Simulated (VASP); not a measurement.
# Si6HCl in VASP: further runs

One slab, Si6HCl, is run at these levels: PBE; tasks: relaxation of the atoms, single point.

All numbers are computed with VASP 6.6.1; they aren't measurements. Logs are shortened: lines on timing, memory, paths and dates and some standing lists are left out, and cuts for length are marked.

### 1 Starting point

The cell holds a slab with vacuum, 8 atoms: a = 3.867 Å, b = 3.867 Å, c = 27.594 Å, α = 90.00°, β = 90.00°, γ = 120.00°.

### 2 Relaxation of the atoms, PBE, collinear spin, ferromagnetic start

INCAR reads:

```
SYSTEM = Si6HCl
PREC = Normal
ENCUT = 450
EDIFF = 1E-6
ISMEAR = 0
SIGMA = 0.05
LREAL = Auto
LASPH = .TRUE.
NELM = 150
ALGO = Normal
ISIF = 2
LWAVE = .FALSE.
LCHARG = .FALSE.
ISPIN = 2
MAGMOM = 0 0 0 0 0 0 0 1
LORBIT = 11
LDIPOL = .TRUE.
IDIPOL = 3
DIPOL = 0.5 0.5 0.490
GGA = PE
IBRION = 2
NSW = 90
EDIFFG = -0.03
AMIX = 0.2
BMIX = 1E-4
AMIX_MAG = 0.8
BMIX_MAG = 1E-4
KPAR = 4
```

KPOINTS reads:

```
regular mesh
0
G
  9 9 1
  0 0 0
```

POSCAR reads:

```
Si6HCl
1.0
    3.8668799000      0.0000000000      0.0000000000
   -1.9334399500      3.3488162300      0.0000000000
    0.0000000000      0.0000000000     27.5939119900
H Si Cl
1 6 1
Selective dynamics
Direct
    0.3333333300      0.6666666700      0.3080389600  F F F
    0.3333333300      0.6666666700      0.3620363800  F F F
    0.0000000000      0.0000000000      0.3906413700  F F F
    0.0000000000      0.0000000000      0.4764563400  T T T
    0.6666666700      0.3333333300      0.5050613300  T T T
    0.6666666700      0.3333333300      0.5908762900  T T T
    0.3333333300      0.6666666700      0.6194812800  T T T
    0.6666666700      0.3333333300      0.6687675200  T T T
```

Potentials or basis: VASP PAW PBE potentials, release 64 (H, Si, Cl).

The run is started by

```console
$ cat potpaw_PBE.64/H/POTCAR potpaw_PBE.64/Si/POTCAR potpaw_PBE.64/Cl/POTCAR > POTCAR
$ mpirun -np 4 vasp_std > vasp.out
```

OUTCAR:

```text
SYSTEM = Si6HCl
   PREC = Normal
   ENCUT = 450
   EDIFF = 1E-6
   ISMEAR = 0
   LREAL = Auto
   LASPH = .TRUE.
   NELM = 150
   ISIF = 2
   ISPIN = 2
   LORBIT = 11
   GGA = PE
   IBRION = 2
   NSW = 90
   EDIFFG = -0.03
   AMIX = 0.2
   AMIX_MAG = 0.8

 ion  position               nearest neighbor table
   1  0.333  0.667  0.308-   2 1.49
   2  0.333  0.667  0.362-   1 1.49   3 2.37   3 2.37   3 2.37
   3  0.000  0.000  0.391-   2 2.37   2 2.37   2 2.37   4 2.37
   4  0.000  0.000  0.476-   5 2.37   5 2.37   5 2.37   3 2.37
   5  0.667  0.333  0.505-   6 2.37   4 2.37   4 2.37   4 2.37
   6  0.667  0.333  0.591-   8 2.15   5 2.37   7 2.37   7 2.37   7 2.37
   7  0.333  0.667  0.619-   6 2.37   6 2.37   6 2.37   8 2.61   8 2.61   8 2.61
   8  0.667  0.333  0.669-   6 2.15   7 2.61   7 2.61   7 2.61

  LATTYP: Found a hexagonal cell.
 ALAT       =     3.8668799000
 C/A-ratio  =     7.1359630254

  Lattice vectors:

 A1 = (   3.8668799000,   0.0000000000,   0.0000000000)
 A2 = (  -1.9334399500,   3.3488162300,   0.0000000000)
 A3 = (   0.0000000000,   0.0000000000,  27.5939119900)

Analysis of symmetry for initial positions (statically):
=====================================================================
 Subroutine PRICEL returns:
 Original cell was already a primitive cell.

 Routine SETGRP: Setting up the symmetry group for a
 hexagonal supercell.

 Subroutine GETGRP returns: Found  6 space group operations
 (whereof  6 operations were pure point group operations)
 out of a pool of 24 trial point group operations.

The static configuration has the point symmetry C_3v.

Analysis of symmetry for dynamics (positions and initial velocities):
=====================================================================
 Subroutine PRICEL returns:
 Original cell was already a primitive cell.

 Routine SETGRP: Setting up the symmetry group for a
 hexagonal supercell.

 Subroutine GETGRP returns: Found  6 space group operations
 (whereof  6 operations were pure point group operations)
 out of a pool of 24 trial point group operations.

The dynamic configuration has the point symmetry C_3v.

Analysis of constrained symmetry for selective dynamics:
=====================================================================
 Subroutine PRICEL returns:
 Original cell was already a primitive cell.

 Routine SETGRP: Setting up the symmetry group for a
 hexagonal supercell.

 Subroutine GETGRP returns: Found  6 space group operations
 (whereof  6 operations were pure point group operations)
 out of a pool of 24 trial point group operations.

The constrained configuration has the point symmetry C_3v.

Analysis of structural, dynamic, and magnetic symmetry:
=====================================================================
 Subroutine PRICEL returns:
 Original cell was already a primitive cell.

 Routine SETGRP: Setting up the symmetry group for a
 hexagonal supercell.

 Subroutine GETGRP returns: Found  6 space group operations
 (whereof  6 operations were pure point group operations)
 out of a pool of 24 trial point group operations.

The overall configuration has the point symmetry C_3v.

 Subroutine INISYM returns: Found  6 space group operations
 (whereof  6 operations are pure point group operations),
 and found     1 'primitive' translations

----------------------------------------------------------------------------------------

                                     Primitive cell

  volume of cell :     357.3265

  direct lattice vectors                    reciprocal lattice vectors
     3.866879900  0.000000000  0.000000000     0.258606428  0.149306491  0.000000000
    -1.933439950  3.348816230  0.000000000     0.000000000  0.298612982  0.000000000
     0.000000000  0.000000000 27.593911990     0.000000000  0.000000000  0.036239878

  length of vectors
[... 84 lines left out ...]
   NSW    =     90    number of steps for IOM
   IBRION =      2    ionic relax: 0-MD 1-quasi-New 2-CG
   NFREE  =      1    steps in history (QN), initial steepest desc. (CG)
   ISIF   =      2    stress and relaxation
   ISYM   =      2    0-nonsym 1-usesym 2-fastsym
   POTIM  = 0.5000    time-step for ionic-motion
   TEBEG  =    0.0;   TEEND  =   0.0 temperature during run
   PSTRESS=    0.0 pullay stress
   NELECT =      32.0000    total number of electrons
   NUPDOWN=      -1.0000    fix difference up-down
   EMIN   =  10.00;   EMAX   =-10.00  energy-range for DOS
   EFERMI =   0.00;   METHOD = LEGACY
   ISMEAR =     0;   SIGMA  =   0.05  broadening in eV -4-tet -1-fermi 0-gaus
   EFERMI_NEDOS =   21; number of points for ismear=-14 and -15
   IALGO  =     38    algorithm
   IMIX   =      4    mixing-type and parameters
     AMIX     =   0.20;   BMIX     =  0.00
     AMIX_MAG =   0.80;   BMIX_MAG =  0.00
  volume/ion in A,a.u.               =      44.67       301.42
  Fermi-wavevector in a.u.,A,eV,Ry     =   0.732436  1.384104  7.299017  0.536463
  Thomas-Fermi vector in A             =   1.824899
   LORBIT       =     11    0 simple, 1 ext, 2 COOP (PROOUT), +10 PAW based schemes
   GGA     = PE    functional components
   LHFCALC =     F    Hartree Fock is set to
   AEXX    =    0.0000 exact exchange contribution
   IVDW    =     0    specifies the selected vdW correction
   LEPSILON=     F    determine dielectric tensor
   LRPA    =     F    only Hartree local field effects (RPA)
 conjugate gradient relaxation of ions
 spin polarized calculation
 Gauss-broadening in eV      SIGMA  =   0.05
  energy-cutoff  :      450.00
  volume of cell :      357.33
 maximum number of plane-waves:      7835
   NGX = 13   NGY = 13   NGZ = 95

 dipolmoment           0.000000      0.000000     -0.891429 electrons x Angstroem

--------------------------------------- Ionic step        1  -------------------------------------------

 number of electron      31.9999999 magnetization      -0.0005449

 number of electron      31.9999999 magnetization       0.0001907

 Free energy of the ion-electron system (eV)
  ---------------------------------------------------
  entropy T*S    EENTRO =        -0.00095346
  ext. energy  EPLUGINS =         0.00000000
  ---------------------------------------------------
  free energy    TOTEN  =       -35.79681602 eV

  energy without entropy =      -35.79586256  energy(sigma->0) =      -35.79633929

------------------------ aborting loop because EDIFF is reached ----------------------------------------

  FORCE on cell =-STRESS in cart. coord.  units (eV):
  Direction    XX          YY          ZZ          XY          YZ          ZX
  --------------------------------------------------------------------------------------
  -------------------------------------------------------------------------------------
  Total        2.3710640      2.3710640      8.7785564      0.0000000      0.0000000      0.0000000
  in kB       10.6313540     10.6313541     39.3612076      0.0000000      0.0000000      0.0000000
  external PRESSURE =      20.2079719 kB  Pullay stress =       0.0000000 kB
[... 111 lines left out ...]
  FREE ENERGIE OF THE ION-ELECTRON SYSTEM (eV)
  ---------------------------------------------------
  free  energy   TOTEN  =       -37.1689417849 eV

  energy  without entropy=      -37.1689417849  energy(sigma->0) =      -37.16894178

[... ionic steps 4 to 21 ...]

--------------------------------------- Ionic step       22  -------------------------------------------

 number of electron      32.0000006 magnetization      -0.0000000

 number of electron      32.0000006 magnetization       0.0000000
[... 83 lines left out ...]
--------------------------------------- Ionic step       24  -------------------------------------------

 number of electron      32.0000008 magnetization      -0.0000000

 dipolmoment           0.000000      0.000000      0.148238 electrons x Angstroem

 Free energy of the ion-electron system (eV)
  ---------------------------------------------------
  entropy T*S    EENTRO =        -0.00000000
  ext. energy  EPLUGINS =         0.00000000
  ---------------------------------------------------
  free energy    TOTEN  =       -37.21841569 eV

  energy without entropy =      -37.21841569  energy(sigma->0) =      -37.21841569

 E-fermi :  -1.1494     XC(G=0):  -4.3296

 val. band max:       -1.3842056782   @ k =   0.0000   0.0000   0.0000
 cond. band min:      -0.7445923924   @ k =   0.4444   0.0000   0.0000
 fundamental gap:      0.6396132858
 Fermi energy:        -1.1494331050

 spin component 1

 k-point     1 :       0.0000    0.0000    0.0000
  band No.  band energies     occupation
      1     -15.8408      1.00000
      2     -12.7862      1.00000
      3     -12.1280      1.00000
      4     -11.2300      1.00000
      5      -7.5911      1.00000
      6      -6.0082      1.00000
[... 289 lines left out ...]
     21       3.7432      0.00000
     22       3.9528      0.00000
 Fermi energy:        -1.1494331050

 spin component 2

 k-point     1 :       0.0000    0.0000    0.0000
  band No.  band energies     occupation
      1     -15.8408      1.00000
      2     -12.7862      1.00000
      3     -12.1280      1.00000
      4     -11.2300      1.00000
      5      -7.5911      1.00000
      6      -6.0082      1.00000
[... 289 lines left out ...]
     21       3.7432      0.00000
     22       3.9528      0.00000

------------------------ aborting loop because EDIFF is reached ----------------------------------------

 vacuum level on the upper side and lower side of the slab       (xc-potential included)         0.956        -1.056

  FORCE on cell =-STRESS in cart. coord.  units (eV):
  Direction    XX          YY          ZZ          XY          YZ          ZX
  --------------------------------------------------------------------------------------
  -------------------------------------------------------------------------------------
  Total       -0.0403980     -0.0403980      0.4102227      0.0000000      0.0000000     -0.0000000
  in kB       -0.1811363     -0.1811363      1.8393525      0.0000000      0.0000000     -0.0000000
  external PRESSURE =       0.4923600 kB  Pullay stress =       0.0000000 kB
[... 23 lines left out ...]
  FREE ENERGIE OF THE ION-ELECTRON SYSTEM (eV)
  ---------------------------------------------------
  free  energy   TOTEN  =       -37.2184156869 eV

  energy  without entropy=      -37.2184156869  energy(sigma->0) =      -37.21841569

 reached required accuracy - stopping structural energy minimisation

 vacuum level on the upper side and lower side of the slab         5.454         3.384

 total charge

# of ion       s       p       d       tot
------------------------------------------
    1        0.563   0.014   0.000   0.577
    2        0.742   0.957   0.000   1.699
    3        0.747   0.939   0.000   1.685
    4        0.749   0.929   0.000   1.678
    5        0.760   0.918   0.000   1.678
    6        0.755   0.900   0.000   1.655
    7        0.798   0.803   0.000   1.601
    8        1.617   3.433   0.000   5.050
--------------------------------------------------
tot          6.731   8.891   0.000  15.623

 magnetization (x)

# of ion       s       p       d       tot
------------------------------------------
    1       -0.000   0.000   0.000  -0.000
    2        0.000  -0.000   0.000  -0.000
    3        0.000   0.000   0.000   0.000
    4        0.000   0.000   0.000   0.000
    5        0.000   0.000   0.000   0.000
    6        0.000   0.000   0.000   0.000
    7       -0.000  -0.000   0.000  -0.000
    8       -0.000  -0.000   0.000  -0.000
--------------------------------------------------
tot         -0.000  -0.000   0.000  -0.000
```

Run time: 4.4 min. Hardware: 4 MPI ranks of Intel Xeon 6975P-C (Granite Rapids), shared host; peak memory 0.33 GiB.

Results:

* Free energy: -37.2184 eV
* Energy gained by relaxing: 177.7 meV/atom
* Ionic steps: 24
* Band gap on the k mesh: 0.64 eV, indirect (least direct gap 1.17 eV)
* Net moment: 0.00 μB per cell
* Valence electrons inside the program's atomic spheres: H 0.58; Si 1.70, 1.69, 1.68, 1.66, 1.60; Cl 5.05

The path:
| step | energy change (eV) | largest force (eV/Å) | pressure (GPa) |
| --- | --- | --- | --- |
| 1 | 0.0000 | 5.0407 | 2.02 |
| 2 | -1.2410 | 1.5262 | 0.83 |
| 3 | -1.3721 | 0.5828 | 0.55 |
| 4 | -1.3747 | 0.6218 | 0.52 |
| 5 | -1.3745 | 0.6418 | 0.51 |
| 6 | -1.4014 | 0.4194 | 0.49 |
| 7 | -1.4044 | 0.4393 | 0.51 |
| 8 | -1.4065 | 0.4911 | 0.49 |
| 9 | -1.4068 | 0.5282 | 0.48 |
| 10 | -1.4087 | 0.4923 | 0.46 |
| 11 | -1.4122 | 0.4218 | 0.36 |
| 12 | -1.4150 | 0.4241 | 0.31 |
| 13 | -1.4168 | 0.4284 | 0.26 |
| 14 | -1.4158 | 0.4385 | 0.15 |
| 15 | -1.4172 | 0.4314 | 0.23 |
| 16 | -1.4188 | 0.4337 | 0.17 |
| 17 | -1.4193 | 0.4334 | 0.15 |
| 18 | -1.4188 | 0.4306 | 0.08 |
| 19 | -1.4193 | 0.4349 | 0.12 |
| 20 | -1.4204 | 0.4337 | 0.09 |
| 21 | -1.4211 | 0.4370 | 0.05 |
| 22 | -1.4212 | 0.4347 | 0.07 |
| 23 | -1.4216 | 0.4388 | 0.05 |
| 24 | -1.4216 | 0.4382 | 0.05 |

Final structure:
```
H Si Cl
1.0
     3.86688    0.00000    0.00000
    -1.93344    3.34882    0.00000
     0.00000    0.00000   27.59391
H Si Cl
1 6 1
Direct
  0.33333 0.66667 0.30804
  0.33333 0.66667 0.36204
  0.00000 0.00000 0.39064
  0.00000 0.00000 0.47606
  0.66667 0.33333 0.50438
  0.66667 0.33333 0.59212
  0.33333 0.66667 0.61496
  0.66667 0.33333 0.68701
```

### 3 Single point, PBE, collinear spin, ferromagnetic start

INCAR reads:

```
SYSTEM = Si6HCl
PREC     = Normal         ! precision mode
ENCUT    = 450            ! plane-wave cutoff, eV
EDIFF    = 1E-7           ! SCF threshold, eV
ISMEAR   = 0              ! smearing method
SIGMA    = 0.05           ! smearing width, eV
LREAL    = Auto         
LASPH    = .TRUE.         ! aspherical terms in the spheres
NELM     = 150            ! most SCF steps
ALGO     = Normal         ! electronic algorithm
ISIF     = 2              ! what is computed and relaxed
LWAVE    = .FALSE.        ! write WAVECAR
LCHARG   = .FALSE.        ! write CHGCAR
ISPIN    = 2              ! spin polarisation
MAGMOM   = 0 0 0 0 0 0 0 1 ! initial moments
LORBIT   = 11             ! projections on sites
LDIPOL   = .TRUE.       
IDIPOL   = 3            
DIPOL    = 0.5 0.5 0.490
GGA      = PE             ! functional
AMIX     = 0.2          
BMIX     = 1E-4         
AMIX_MAG = 0.8          
BMIX_MAG = 1E-4         
LVHAR    = .TRUE.       
LVACPOTAV= .TRUE.       
ICORELEVEL= 1            
KPAR     = 4
```

KPOINTS reads:

```
Automatic mesh
0
G
  9 9 1
  0 0 0
```

POSCAR reads:

```
Si6HCl                                  
1.0
    3.8668799000      0.0000000000      0.0000000000
   -1.9334399500      3.3488162300      0.0000000000
    0.0000000000      0.0000000000     27.5939119900
  H               Si              Cl            
     1     6     1
Selective dynamics
Direct
     0.3333333300000021    0.6666666699999979    0.3080389599999975   F   F   F
     0.3333333300000021    0.6666666699999979    0.3620363799999993   F   F   F
     0.0000000000000000    0.0000000000000000    0.3906413699999973   F   F   F
     0.0000000000000000    0.0000000000000000    0.4760577489622341   T   T   T
     0.6666666699999979    0.3333333300000021    0.5043833254597483   T   T   T
     0.6666666699999979    0.3333333300000021    0.5921243316414898   T   T   T
     0.3333333300000021    0.6666666699999979    0.6149566585866227   T   T   T
     0.6666666699999979    0.3333333300000021    0.6870090646131445   T   T   T
```

Potentials or basis: VASP PAW PBE potentials, release 64 (H, Si, Cl).

The run is started by

```console
$ cat potpaw_PBE.64/H/POTCAR potpaw_PBE.64/Si/POTCAR potpaw_PBE.64/Cl/POTCAR > POTCAR
$ mpirun -np 4 vasp_std > vasp.out
```

Wall time 29 s (4 MPI ranks of Intel Xeon 6975P-C (Granite Rapids), shared host); peak memory 0.33 GiB.

Results (log left out):

```
Free energy                                           : -37.2184 eV
Largest force                                         : 0.438 eV/Å
Band gap on the k mesh                                : 0.64 eV, indirect (least direct gap 1.17 eV)
Net moment                                            : 0.00 μB per cell
Valence electrons inside the program's atomic spheres : H 0.58; Si 1.70, 1.69, 1.68, 1.66, 1.60; Cl 5.05
Ionisation potential of the upper face                : 6.89 eV
```

Forces in eV/Å, atoms in the order of the input:
```
H    0.000  0.000 -0.219
Si   0.000  0.000  0.438
Si   0.000  0.000 -0.254
Si   0.000  0.000  0.003
Si   0.000  0.000  0.030
Si   0.000  0.000 -0.008
Si   0.000  0.000 -0.017
Cl   0.000  0.000  0.027
```

Levels at points of the mesh, in eV from the valence-band top:
Spin up:
```csv
k point,band 14,band 15,band 16,band 17,band 18,band 19
"(0.00, 0.00, 0.00)",-0.41,0.00,0.00,1.17,1.86,2.41
```
Spin down:
| k point | band 12 | band 13 | band 14 | band 15 | band 16 | band 17 | band 18 | band 19 | band 20 | band 21 |
| --- | --- | --- | --- | --- | --- | --- | --- | --- | --- | --- |
| (0.00, 0.00, 0.00) | -0.79 | -0.41 | -0.41 | 0.00 | 0.00 | 1.17 | 1.86 | 2.41 | 3.02 | 3.02 |

As with any semilocal functional, this PBE gap is likely too small.

A closer look at the VASP input:

There is a warning in the output of the VASP runs behind these results:

```
You have a (more or less) 'small supercell' and for smaller cells
it is recommended to use the reciprocal-space projection scheme!
The real-space optimization is not efficient for small cells and it
is also less accurate ...
Therefore, set LREAL=.FALSE. in the INCAR file.
```

LREAL evaluates the projectors on a real-space grid. That approximation is meant to save time in large cells, and LREAL = .FALSE. avoids its error.

Each run in the table below was done again with the change shown and all else as before. The warning no longer appears.

| run | change | quantity | first run | second run |
| --- | --- | --- | --- | --- |
| Si6HCl, PBE, 9×9×1 mesh, relaxed ions | LREAL Auto → .FALSE. | pressure (GPa) | 0.05 | -0.02 |
| Si6HCl, PBE, 9×9×1 mesh, fixed geometry | LREAL Auto → .FALSE. | energy per atom, σ → 0 (eV) | -4.6523 | -4.6520 |

The changes in the table are small in absolute terms, which could only be known by checking.

All runs used VASP 6.6.1, the later ones in a build with local bug fixes. The second runs took 155 s to 22 min each on one core of an Intel Xeon, on a shared host.
